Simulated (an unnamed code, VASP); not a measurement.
# InTe in two plane-wave programs, part 2 of 2

Wanted: the spread between two codes on one cell, functional and k mesh. The cell is taken from a series of runs on this material, whose earlier steps may have relaxed, scaled, displaced or heated it; both programs get it as it stands.

VASP 6.6.1 and the unnamed code.

So far: The structure; VASP: zone-centre phonons, PBE.

### Step 2. VASP: zone-centre phonons, PBE (continued)

Level of this step: PBE; plane waves and PAW (In_d, Te) (VASP).

Numbers of over 12 decimals in the logs are rounded to 6 here.

OUTCAR, selected parts (step 2):

```text
ion  position               nearest neighbor table
   1  0.335  0.670  0.360-   2 2.82   3 2.86   3 2.86   3 2.88
   2  0.335  0.670  0.278-   1 2.82   4 2.86   4 2.86   4 2.88
   3  0.665  0.330  0.401-   1 2.86   1 2.86   1 2.88
   4  0.665  0.330  0.237-   2 2.86   2 2.86   2 2.88

  LATTYP: Found a base centered orthorhombic cell.
 ALAT       =     4.2517421618
 B/A-ratio  =     1.7856193892
 C/A-ratio  =     8.1143227146

 Subroutine GETGRP returns: Found  4 space group operations
 (whereof  2 operations were pure point group operations)

The static configuration has the point symmetry C_1h.
 The point group associated with its full space group is C_2v.

 Found     25 irreducible k-points:

   k-points           NKPTS =     25   k-points in BZ     NKDIM =     25   number of bands    NBANDS=     25

   dimension x,y,z NGX =    32 NGY =   32 NGZ =  252
   dimension x,y,z NGXF=    64 NGYF=   64 NGZF=  504

   ENCUT  =  500.0 eV  36.75 Ry    6.06 a.u.   7.75  7.93 62.90*2*pi/ulx,y,z

   NELECT =      38.0000    total number of electrons

 k-points in reciprocal lattice and weights: Automatic mesh
   0.00000000  0.00000000  0.00000000       0.012
   0.11111111 -0.00000000  0.00000000       0.049
   0.22222222 -0.00000000  0.00000000       0.049
   0.33333333  0.00000000  0.00000000       0.049
   0.44444444 -0.00000000  0.00000000       0.049
   0.00000000  0.11111111  0.00000000       0.025
   0.11111111  0.11111111  0.00000000       0.049
   0.22222222  0.11111111  0.00000000       0.049
   0.33333333  0.11111111  0.00000000       0.049
[...]
0.00000000  0.44444444  0.00000000       0.025
   0.11111111  0.44444444  0.00000000       0.025

 dipolmoment           0.000000      0.000000      0.000001 electrons x Angstroem

 average (electrostatic) potential at core
       1-103.7285       2-103.7285       3 -96.5740       4 -96.5740

  Total        1.3614526      0.3281117      0.0185545      0.0000000      0.0000000      0.0000000
  in kB        3.9174294      0.9441053      0.0533885      0.0000000      0.0000000      0.0000000
  external PRESSURE =       1.6383077 kB  Pullay stress =       0.0000000 kB

  energy-cutoff  :      500.00
  volume of cell :      556.82
      direct lattice vectors                 reciprocal lattice vectors
     4.251742162  0.000000000  0.000000000     0.235197705  0.131717715  0.000000000
    -2.125871081  3.795996621  0.000000000     0.000000000  0.263435429  0.000000000
     0.000000000  0.000000000 34.500008000     0.000000000  0.000000000  0.028985501

 POSITION                                       TOTAL-FORCE (eV/Angst)
 -----------------------------------------------------------------------------------
      0.00000      2.54447     12.40889         0.000000      0.000434     -0.010310
      0.00000      2.54447      9.59111         0.000000      0.000434      0.010310
      2.12587      1.25153     13.82681        -0.000000     -0.000434      0.012341
      2.12587      1.25153      8.17319        -0.000000     -0.000434     -0.012341
 -----------------------------------------------------------------------------------
    total drift:                               -0.000000      0.000401      0.000066

 Eigenvectors and eigenvalues of the dynamical matrix
 ----------------------------------------------------

   1 f  =    5.941898 THz    37.334044 2PiTHz  198.200369 cm-1    24.573703 meV
             X         Y         Z           dx          dy          dz
      0.000000  2.544468 12.408892     0.000000   -0.014587    0.648504
      0.000000  2.544468  9.591108     0.000000   -0.014587   -0.648504
      2.125871  1.251528 13.826808    -0.000000    0.013594   -0.281149
      2.125871  1.251528  8.173192    -0.000000    0.013594    0.281149

   2 f  =    4.423971 THz    27.796627 2PiTHz  147.567776 cm-1    18.296064 meV
             X         Y         Z           dx          dy          dz
      0.000000  2.544468 12.408892    -0.000000    0.053834   -0.190298
      0.000000  2.544468  9.591108    -0.000000   -0.053834   -0.190298
      2.125871  1.251528 13.826808     0.000000   -0.052737    0.676836
      2.125871  1.251528  8.173192     0.000000    0.052737    0.676836

   3 f  =    4.133402 THz    25.970930 2PiTHz  137.875443 cm-1    17.094369 meV
             X         Y         Z           dx          dy          dz
      0.000000  2.544468 12.408892     0.513690   -0.000000   -0.000000
      0.000000  2.544468  9.591108     0.513690   -0.000000    0.000000
      2.125871  1.251528 13.826808    -0.485925    0.000000    0.000000
      2.125871  1.251528  8.173192    -0.485925    0.000000    0.000000

   4 f  =    4.123865 THz    25.911006 2PiTHz  137.557317 cm-1    17.054926 meV
             X         Y         Z           dx          dy          dz
      0.000000  2.544468 12.408892     0.000000    0.513786    0.021629
      0.000000  2.544468  9.591108     0.000000    0.513786   -0.021629
      2.125871  1.251528 13.826808    -0.000000   -0.485342   -0.000235
      2.125871  1.251528  8.173192    -0.000000   -0.485342    0.000235

   5 f  =    4.013610 THz    25.218256 2PiTHz  133.879623 cm-1    16.598950 meV
             X         Y         Z           dx          dy          dz
      0.000000  2.544468 12.408892     0.509396    0.000000    0.000000
      0.000000  2.544468  9.591108    -0.509396    0.000000   -0.000000
      2.125871  1.251528 13.826808    -0.490424   -0.000000   -0.000000
      2.125871  1.251528  8.173192     0.490424   -0.000000   -0.000000

   6 f  =    3.985243 THz    25.040021 2PiTHz  132.933404 cm-1    16.481634 meV
             X         Y         Z           dx          dy          dz
      0.000000  2.544468 12.408892     0.000000    0.505832    0.012738
      0.000000  2.544468  9.591108    -0.000000   -0.505832    0.012738
      2.125871  1.251528 13.826808    -0.000000   -0.488255   -0.074694
      2.125871  1.251528  8.173192     0.000000    0.488255   -0.074694

   7 f  =    2.429137 THz    15.262718 2PiTHz   81.027290 cm-1    10.046099 meV
             X         Y         Z           dx          dy          dz
      0.000000  2.544468 12.408892     0.000000    0.006741   -0.281023
      0.000000  2.544468  9.591108    -0.000000    0.006741    0.281023
      2.125871  1.251528 13.826808     0.000000   -0.005073   -0.648810
      2.125871  1.251528  8.173192    -0.000000   -0.005073    0.648810

   8 f  =    0.979689 THz     6.155570 2PiTHz   32.678920 cm-1     4.051668 meV
             X         Y         Z           dx          dy          dz
      0.000000  2.544468 12.408892    -0.000000    0.491125   -0.000160
      0.000000  2.544468  9.591108     0.000000   -0.491125   -0.000160
      2.125871  1.251528 13.826808    -0.000000    0.508720    0.000530
      2.125871  1.251528  8.173192     0.000000   -0.508720    0.000530

   9 f  =    0.958032 THz     6.019494 2PiTHz   31.956516 cm-1     3.962101 meV
             X         Y         Z           dx          dy          dz
      0.000000  2.544468 12.408892    -0.490424   -0.000000   -0.000000
      0.000000  2.544468  9.591108     0.490424    0.000000    0.000000
      2.125871  1.251528 13.826808    -0.509396   -0.000000   -0.000000
      2.125871  1.251528  8.173192     0.509396    0.000000    0.000000

  10 f/i=    0.005774 THz     0.036278 2PiTHz    0.192593 cm-1     0.023878 meV
             X         Y         Z           dx          dy          dz
      0.000000  2.544468 12.408892    -0.485925   -0.000000   -0.000000
      0.000000  2.544468  9.591108    -0.485925   -0.000000    0.000000
      2.125871  1.251528 13.826808    -0.513690   -0.000000   -0.000000
      2.125871  1.251528  8.173192    -0.513690   -0.000000    0.000000

  11 f/i=    0.009341 THz     0.058689 2PiTHz    0.311568 cm-1     0.038629 meV
             X         Y         Z           dx          dy          dz
      0.000000  2.544468 12.408892     0.000000   -0.485558   -0.000498
      0.000000  2.544468  9.591108     0.000000   -0.485558    0.000498
      2.125871  1.251528 13.826808     0.000000   -0.514036   -0.000810
      2.125871  1.251528  8.173192     0.000000   -0.514036    0.000810

  12 f/i=    2.641883 THz    16.599441 2PiTHz   88.123732 cm-1    10.925945 meV
             X         Y         Z           dx          dy          dz
      0.000000  2.544468 12.408892    -0.000000   -0.005698   -0.680900
      0.000000  2.544468  9.591108    -0.000000    0.005698   -0.680900
      2.125871  1.251528 13.826808    -0.000000    0.005485   -0.190560
      2.125871  1.251528  8.173192    -0.000000   -0.005485   -0.190560

 ELASTIC MODULI CONTR FROM IONIC RELAXATION (kBar)
 Direction    XX          YY          ZZ          XY          YZ          ZX
 --------------------------------------------------------------------------------
 XX        -179.3038   -145.0986   -264.5361      0.0000      0.0000     -0.0000
 YY        -145.0986   -179.3647   -266.6366     -0.0000      0.0000      0.0000
 ZZ        -264.5361   -266.6366   -489.0968     -0.0000      0.0000      0.0000
 XY           0.0000     -0.0000     -0.0000    -17.3619      0.0000      0.0000
 YZ           0.0000      0.0000      0.0000      0.0000    -43.4778      0.0000
 ZX          -0.0000      0.0000      0.0000      0.0000      0.0000    -82.6007
 --------------------------------------------------------------------------------

 vacuum level on the upper side and lower side of the slab         2.441         2.441
```

The gap is read on the k-mesh alone, so it is an upper bound where the band edges lie off the mesh. Energies printed during the response cycles are not total energies of the cell.

### Step 3. The unnamed code: zone-centre phonons, PBE

The unnamed code runs on its PAW soft_1 files.

The same cell, functional and mesh now go to the unnamed code, which takes its cutoff from its data sets.

Contents of input.yaml:

```yaml
crystal:
  lattice:
    - [4.2517421618, 0.0, 0.0]
    - [-2.1258710809, 3.7959966211, 0.0]
    - [0.0, 0.0, 34.500008]
  atoms:
    - { symbol: In, position: [0.3351515521, 0.6703031042, 0.3596779491] }
    - { symbol: In, position: [0.3351515521, 0.6703031042, 0.2780030624] }
    - { symbol: Te, position: [0.6648484479, 0.3296968958, 0.4007769543] }
    - { symbol: Te, position: [0.6648484479, 0.3296968958, 0.2369040572] }
  periodic: [true, true, false]
kpoints:
  mp_grid: { grid: [9, 9, 1] }
hamiltonian:
  xc: pbe
  pseudopotentials: { kind: paw, paw: { folder: soft_1 } }
scf:
  occupations: { method: fixed }
output:
  eigenvalues: true
phonons:
  method: dfpt
```

Launch:

```bash
$ dft run input.yaml --threads 4 --pin off --max-ram 16384MiB --backend cpu --events-out ev --progress --plain --runs-dir out
```

What it wrote:

```text
Warning: crystal.symmetry: narrowed to the stabiliser of the run's FFT grids — unitary ops 4 → 2. A phonons.method: dfpt run fills in the rows of the dynamical matrix that it does not solve by its symmetry operations, which is exact only for operations that map its FFT grids onto themselves: filled in by any other, the frequencies could depend on the order in which like atoms are typed, or, by more than the grids' own error, on where the crystal sits among the grids' points. Excluded: 2 operations. The run can therefore solve more perturbations, solve them on more k-points, or both, and cost more. [rest of the remark cut]
Engine: dft, x86_64-unknown-linux-gnu
Pseudopotentials: kind: paw
Pseudopotential: In, paw, valence charge 13, recommended cutoff 420 eV (normal), soft_1/In.paw
Pseudopotential: Te, paw, valence charge 16, recommended cutoff 420 eV (normal), soft_1/Te.paw
Functional definition: PBE
  parameter kappa = 0.804
  parameter beta = 0.066725
  exchange = pbe_x(kappa = kappa, mu = beta*pi^2/3)
  correlation = pbe_c(beta = beta)
Crystal: 4 atoms, lattice volume = 556.816 Å³
Basis set: ecut = 420 eV, 10897 PW (Γ), exchange–correlation on 60×60×480 points (8 copies of the dense FFT grid, shifted against one another)
Bands: 35, of which v1, the nominal top of the filled ones, is band 29 counted from 1 (28 counted from 0)
Symmetry: 4 space group operations
k-points: 25 of 81 (irreducible under 2 space group operations, time reversal used)
Non-local potential: In, projectors of the file, l = 0: 2, l = 1: 2, l = 2: 2, l = 3: 1
Non-local potential: Te, projectors of the file, l = 0: 2, l = 1: 2, l = 2: 2, l = 3: 1
PAW form: soft (Blöchl's): semilocal exchange-correlation on the pseudo side does not see the compensation charge
PAW one-centre angular grid: In, 590 points (default); XC on 64 Gauss nodes
PAW one-centre angular grid: Te, 590 points (default); XC on 64 Gauss nodes
Initial density: superposition of atomic densities (neutral atoms: chi_scale 0, normalization atom)
Initial wavefunctions: pseudopotential atomic-orbital guess
Functional: x = pbe(κ = 0.804, μ = 0.219515), c = pbe(β = 0.066725)
iter 1 solved again at ethr=1.58e-3 eV; its pass at ethr=3.10e-3 eV (dr2=9.18e-1 eV) is discarded
SCF iter   1: F=—  HF=-25157.449553 eV  |F-HF|=—  |Δ(HF+E_count)|=         —  Δρ=1.04e-2  dr2=9.18e-1  ethr=1.58e-3  ⟨swp⟩=1.4  Hψ=4748  notcnv=0  defer=96
preconditioner: auto → Resta (q_TF=auto, 1.871 Å⁻¹)  ε∞=1.6  [insulator: Δε(μ)=1.614 eV  Ē_g=12.886 eV  n_scr=74 (ndim 8)  ℏωp=9.7 eV  f_vac=0.716  ε∞_Penn≈1.6  vacuum switching on, ρ_ref=1.2e-2 e/Å³]
SCF iter   2: F=—  HF=-25157.304464 eV  |F-HF|=—  |Δ(HF+E_count)|=   1.45e-1  Δρ=5.76e-3  dr2=3.06e-1  ethr=1.58e-3  ⟨swp⟩=4.2  Hψ=1585  notcnv=0  defer=100
SCF iter   3: F=—  HF=-25157.310863 eV  |F-HF|=—  |Δ(HF+E_count)|=   6.40e-3  Δρ=3.17e-3  dr2=2.40e-1  ethr=5.27e-4  ⟨swp⟩=4.0  Hψ=1781  notcnv=0  defer=100
SCF iter   4: F=—  HF=-25157.276014 eV  |F-HF|=—  |Δ(HF+E_count)|=   3.48e-2  Δρ=9.60e-4  dr2=4.17e-3  ethr=4.13e-4  ⟨swp⟩=3.0  Hψ=1117  notcnv=0  defer=100
SCF iter   5: F=—  HF=-25157.278262 eV  |F-HF|=—  |Δ(HF+E_count)|=   2.25e-3  Δρ=3.43e-4  dr2=7.61e-4  ethr=7.19e-6  ⟨swp⟩=3.3  Hψ=2063  notcnv=0  defer=100
SCF iter   6: F=—  HF=-25157.278208 eV  |F-HF|=—  |Δ(HF+E_count)|=   5.39e-5  Δρ=1.55e-4  dr2=8.82e-5  ethr=1.31e-6  ⟨swp⟩=2.3  Hψ=1426  notcnv=0  defer=100
SCF iter   7: F=—  HF=-25157.278263 eV  |F-HF|=—  |Δ(HF+E_count)|=   5.48e-5  Δρ=4.21e-5  dr2=1.51e-5  ethr=1.52e-7  ⟨swp⟩=3.4  Hψ=1919  notcnv=0  defer=100
SCF iter   8: F=—  HF=-25157.278260 eV  |F-HF|=—  |Δ(HF+E_count)|=   3.50e-6  Δρ=1.65e-5  dr2=2.27e-6  ethr=2.60e-8  ⟨swp⟩=2.2  Hψ=1530  notcnv=0  defer=99
SCF iter   9: F=—  HF=-25157.278241 eV  |F-HF|=—  |Δ(HF+E_count)|=   1.86e-5  Δρ=3.25e-6  dr2=5.54e-8  ethr=3.92e-9  ⟨swp⟩=3.5  Hψ=1895  notcnv=0  defer=97
SCF iter  10: F=—  HF=-25157.278241 eV  |F-HF|=—  |Δ(HF+E_count)|=   3.80e-9  Δρ=1.13e-6  dr2=8.18e-9  ethr=9.56e-11  ⟨swp⟩=2.9  Hψ=1628  notcnv=0  defer=96
SCF iter  11: F=—  HF=-25157.278241 eV  |F-HF|=—  |Δ(HF+E_count)|=   1.23e-9  Δρ=1.31e-7  dr2=1.66e-10  ethr=1.41e-11  ⟨swp⟩=2.9  Hψ=1705  notcnv=0  defer=96
SCF iter  12: F=-25157.278241 eV  HF=-25157.278241 eV  |F-HF|=4.73e-11  |Δ(HF+E_count)|=  1.02e-10  Δρ=3.99e-8  dr2=1.07e-11  ethr=1.00e-12  ⟨swp⟩=28.5  Hψ=8693  notcnv=0
SCF 1 converged in 12 iterations: F = -25157.278241 eV  dr2 = 1.07e-11
  greatest PAW one-centre occupation: 0.998 electrons in one spin orbital (limit 2), on the Te atom at site 3 (counted from 0), in its partial waves of l = 2
DFPT response loops at Γ: preconditioner auto → none (the input reference at scf.mixing.eps_inf says where Resta's filter doesn't serve); β = 0.50; Broyden in place of MSR1
SCF converged after 12 iterations
Free energy (F): -25157.278241 eV
Harris-Foulkes:  -25157.278241 eV  (|F-HF|=4.73e-11)
Internal energy: -25157.278241 eV  (E = F + TS)
E sigma→0 (E₀):  -25157.278241 eV
Fermi energy:    -5.472499 eV
--- Per-component energies (eV) ---
  E_band       = -1384.487595
  E_kinetic    = 779.087458
  E_local      = -117809.729808  (includes V_loc(G=0)·N_el)
  E_nonlocal   = 786.275886
  E_hartree    = 58294.154324
  E_xc         = -529.034555
  E_vxc        = -380.101493  (∫ρ·V_xc dr)
  E_paw        = -17762.074113  (= ΣΔE_a)
  E_vpaw       = -1348.328936  (= ΣTr[D̂ρ^β])
  E_aug_tail   = 0.000489  (compensation charges beyond the density's cutoff)
  E_ewald      = 51084.042080
  E_smearing   = -0.000000  (= −TS)
  E_closure    = 0.000000  (closes the sum)
  Σ components = -25157.278241   (vs F -25157.278241, Δ=0.00e0)
--- Band table (eV; the first three rows and the last of 25) ---
  k-point 0: bands = [... 25 lower, -5.6857, -5.5973, -5.5263, -5.4984, -3.8674, -2.9872, -1.5495 (-1.5495°), -1.4211 (-1.4211°), ... 2 higher]
  k-point 1: bands = [... 25 lower, -6.3424, -5.7531, -5.6345, -5.4855, -3.3132, -2.4022, -1.8997, -1.2618 (-1.2618°), ... 2 higher]
  k-point 2: bands = [... 25 lower, -7.0088, -6.0926, -5.9378, -5.5901, -3.0094, -2.8188, -1.2808 (-1.2808°), -1.0880 (-1.0880°), ... 2 higher]
  k-point 24: bands = [... 25 lower, -7.5769, -7.2772, -6.8041, -5.9961, -3.0575, -2.6731, -1.8994, -0.8390, ... 2 higher]
  ° read free of the cell's end (the report's vacuum.weakly_bound_levels)
--- Phonons (Γ-DFPT): 12 representative perturbations + reference, on 25 of 81 k-points (Σ response iterations 48) ---
  ASR residual: 8.169e-5 → 0.000e0 eV/Å²; symmetrization residual: 6.571e-5 eV/Å²
  The last average, over the group as it would stand without the narrowing to the FFT grids, took up to 1.098e-5 eV/Å² of the zone centre's force constants
  ASR residual per site (eV/Å²): 3.49e-5 5.23e-5 7.63e-5 8.17e-5
  Γ frequencies (cm⁻¹): 0.00 0.00 0.00 30.91 31.56 80.89 132.53 133.48 137.12 137.48 157.70 198.16
  non-analytic LO–TO correction: not included (Born effective charges unavailable; polar crystals: no LO–TO splitting at Γ)
```

Elapsed: 2 min, on 4 threads of Intel Xeon Platinum 8488C (Sapphire Rapids), shared host; peak memory 2.2 GiB.

In the SCF lines HF is the Harris–Foulkes energy and dr2 the Hartree energy of the density residual, in eV; the loop may stop once dr2 is under the threshold and the program's other checks hold. Hψ counts applications of the Hamiltonian.

### Step 4. Side by side

Known differences besides the potentials themselves: fixed occupations in the unnamed code, narrow Gaussian smearing in VASP; the unnamed code cuts the interaction across the vacuum, VASP repeats the sheet with a dipole correction (LDIPOL); the data sets hold 58 valence electrons in the unnamed code (on its PAW soft_1 files) and 38 in VASP; the cutoff is 420 eV in the unnamed code and 500 eV in VASP. Total energies have different zeros and are not compared.

Both answers:

| quantity | unnamed code | VASP | difference |
| --- | --- | --- | --- |
| frequency 1 of the sorted lists (cm⁻¹) | 0.0 | -88.1 | +88.1 |

That frequency is where the two lists differ most. Here are all the zone-centre modes by rising frequency (cm⁻¹; imaginary ones negative). Three are rigid translations and should lie at zero:

| program | modes |
| --- | --- |
| unnamed code | 0.0, 0.0, 0.0, 30.9, 31.6, 80.9, 132.5, 133.5, 137.1, 137.5, 157.7, 198.2 |
| VASP | -88.1, -0.3, -0.2, 32.0, 32.7, 81.0, 132.9, 133.9, 137.6, 137.9, 147.6, 198.2 |

Not compared: the zone-centre modes one by one (VASP has an acoustic mode far from zero). Where the cell holds vacuum, a pressure given here is an average over it and none of the material.

### Step 5. Results

```yaml
difference_in_frequency_1_of_the_sorted_lists_zone_centre_phonons_pbe: 88 cm⁻¹
```

In words: The difference in frequency 1 of the sorted lists is 88 cm⁻¹ (zone-centre phonons, PBE). The data sets hold unlike numbers of valence electrons (58 in the unnamed code and 38 in VASP), so part of the differences may come from the potentials. What causes the difference of the zone-centre phonons, PBE pair stays open here. How closely two codes agree says nothing of how well the functional describes the real material.

### Correction: the dipole correction in a response run

The input of VASP's phonon run of InTe at PBE combines linear response (IBRION = 8) with the dipole correction (LDIPOL). VASP doesn't warn of that, but in this version the combination can spoil the modes that move atoms along the normal. The modes show it: a free slab can be moved in any direction at no cost, so three of them must be zero, yet only two lie within 10 cm⁻¹ of zero.

The rerun leaves the dipole correction out. Changes to INCAR:

```diff
-LDIPOL = .TRUE.
-IDIPOL = 3
-DIPOL = 0.5 0.5 0.319
-LVHAR = .TRUE.
-KPAR = 2
+KPAR = 8
```

KPAR shares the k points among the ranks. Before and after:

| run | LDIPOL |
| --- | --- |
| first run | on |
| rerun | off |
| finite displacements | on |

The modes in cm⁻¹, with imaginary ones negative and each column sorted, so that a row need not be the same vibration throughout:

| no. | first run | rerun | finite displacements | unnamed code, unchanged |
| --- | --- | --- | --- | --- |
| 1 | -88.1 | -0.3 | -0.2 | 0.0 |
| 2 | -0.3 | -0.3 | -0.2 | 0.0 |
| 3 | -0.2 | -0.2 | -0.1 | 0.0 |
| 4 | 32.0 | 32.0 | 31.6 | 30.9 |
| 5 | 32.7 | 32.7 | 32.3 | 31.6 |
| 6 | 81.0 | 80.9 | 80.9 | 80.9 |
| 7 | 132.9 | 133.0 | 132.9 | 132.5 |
| 8 | 133.9 | 133.9 | 133.8 | 133.5 |
| 9 | 137.6 | 137.6 | 137.5 | 137.1 |
| 10 | 137.9 | 137.9 | 137.8 | 137.5 |
| 11 | 147.6 | 157.8 | 158.0 | 157.7 |
| 12 | 198.2 | 198.3 | 198.4 | 198.2 |

Finite displacements (IBRION = 6) are an independent check, and do work with the dipole correction. Row by row, the rerun and that check differ by at most 0.5 cm⁻¹. The first run was on 2 MPI ranks of Intel Xeon Platinum 8375C at 2.90GHz (Ice Lake), shared host. The new runs used another build of VASP 6.6.1, on 8 MPI ranks of AMD EPYC (Zen 3) in a virtual machine, shared host.

Row by row, the first run and the rerun differ most at no. 1 (-88.1 against -0.3 cm⁻¹) and no. 11 (147.6 against 157.8 cm⁻¹). Row by row, the rerun and the unnamed code differ by at most 1.2 cm⁻¹. These values supersede the first ones. Other numbers and conclusions above still rest on the first settings, and may be off too.

[Lines on the potential files, build, host, timing and source positions are cut from VASP's logs without a mark.]

[Logs are printed without paths, hosts, clocks, repeated set-up lines and the standing remarks that a program may print on its own settings, such as how far it seeks lower states.]

[Hosts, paths, dates, database ids (printed as entryN), source tags and the programs' standing remarks are cut or masked in the printed files.]

[VASP runs that did not converge can be left out without a line of their own.]
